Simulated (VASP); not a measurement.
Input of a VASP 6.6.1 run:

The input INCAR:

```
ALGO = Normal
EDIFF = 1E-7
ENCUT = 520
GGA = CA
ISIF = 2
ISMEAR = 0
ISPIN = 2
LASPH = True
LCHARG = True
LDAU = True
LDAUJ = 0 0
LDAUL = 3 -1
LDAUPRINT = 1
LDAUTYPE = 2
LDAUU = 4 0
LELF = True
LMAXMIX = 6
LORBIT = 11
LREAL = False
LVHAR = True
LWAVE = False
MAGMOM = 0 0
NELM = 100
PREC = Accurate
SIGMA = 0.05
```

File KPOINTS:

```
k-points
0
Gamma
  5 5 5
```

POSCAR

```
PmSe
1.0
    0.0000000000      3.2231904100      3.2231904100
    3.2231904100      0.0000000000      3.2231904100
    3.2231904100      3.2231904100      0.0000000000
Pm Se
1 1
Direct
    0.0000000000      0.0000000000      0.0000000000
    0.2500000000      0.2500000000      0.2500000000
```

Potentials or basis: VASP PAW PBE potentials, release 64 (Pm, Se).

The run is started by

```sh
$ cat potpaw_PBE.64/Pm/POTCAR potpaw_PBE.64/Se/POTCAR > POTCAR
$ mpirun -np 1 vasp_std > vasp.out
```

(1) What does it give for the site moments?

(2) Estimate the band gap on the k mesh.

(3) Estimate the net moment.

(4) Predict the pressure.

Answers

(1) Pm -4.43; Se +0.04 μB.

(2) none (metal or under the smearing width).

(3) -4.87 μB per cell.

(4) 2.1 GPa.

Caveat: the magnetic or orbital state may not be the lowest; the PAW data sets were made with another functional, which shifts forces and pressure a little; spin-orbit coupling is left out, which moves the levels of the heavy elements.

Run time: the LDA+U single point behind this (2 atoms in its input) took 85 s on one MPI rank of Intel Xeon Platinum 8375C (Ice Lake). The host was shared with other jobs.

A closer look at the VASP input:

There is a warning in the output of the VASP run above:

```
Your highest band is occupied at some k-points! Unless you are
performing a calculation for an insulator or semiconductor, without
unoccupied bands, you have included TOO FEW BANDS!! Please increase
the parameter NBANDS in file INCAR to ensure that the highest band
is unoccupied at all k-points. It is always recommended to include
a few unoccupied bands to accelerate the convergence of
molecular-dynamics runs (even for insulators or semiconductors),
since the presence of unoccupied bands improves wavefunction
prediction and helps to suppress 'band-crossings'.
```

With 14 bands the highest one wasn't always empty. A run without an empty band can't tell whether further states should be occupied, and if they should, its results are off.

So the calculation was run again with this line in the INCAR, and nothing else changed:

```
NBANDS = 20
```

The warning no longer appears.

|  | first run | second run |
| --- | --- | --- |
| energy per atom, σ → 0 (eV) | -6.8970 | -6.7669 |
| pressure (GPa) | 2.08 | 2.55 |
| size of the cell's net moment (μB) | 4.87 | 4.91 |

With the change the energy per atom rises by 0.1301 eV and the pressure rises by 0.47 GPa. The second run ends at a higher free energy than the first, so it may have settled in another state. The other settings and the input cell are as before, and weren't tested.

Both runs used VASP 6.6.1, the later one in a build with local bug fixes that don't change this comparison. The second took 48 s on one core of an Intel Xeon 6975P-C, on a shared host.
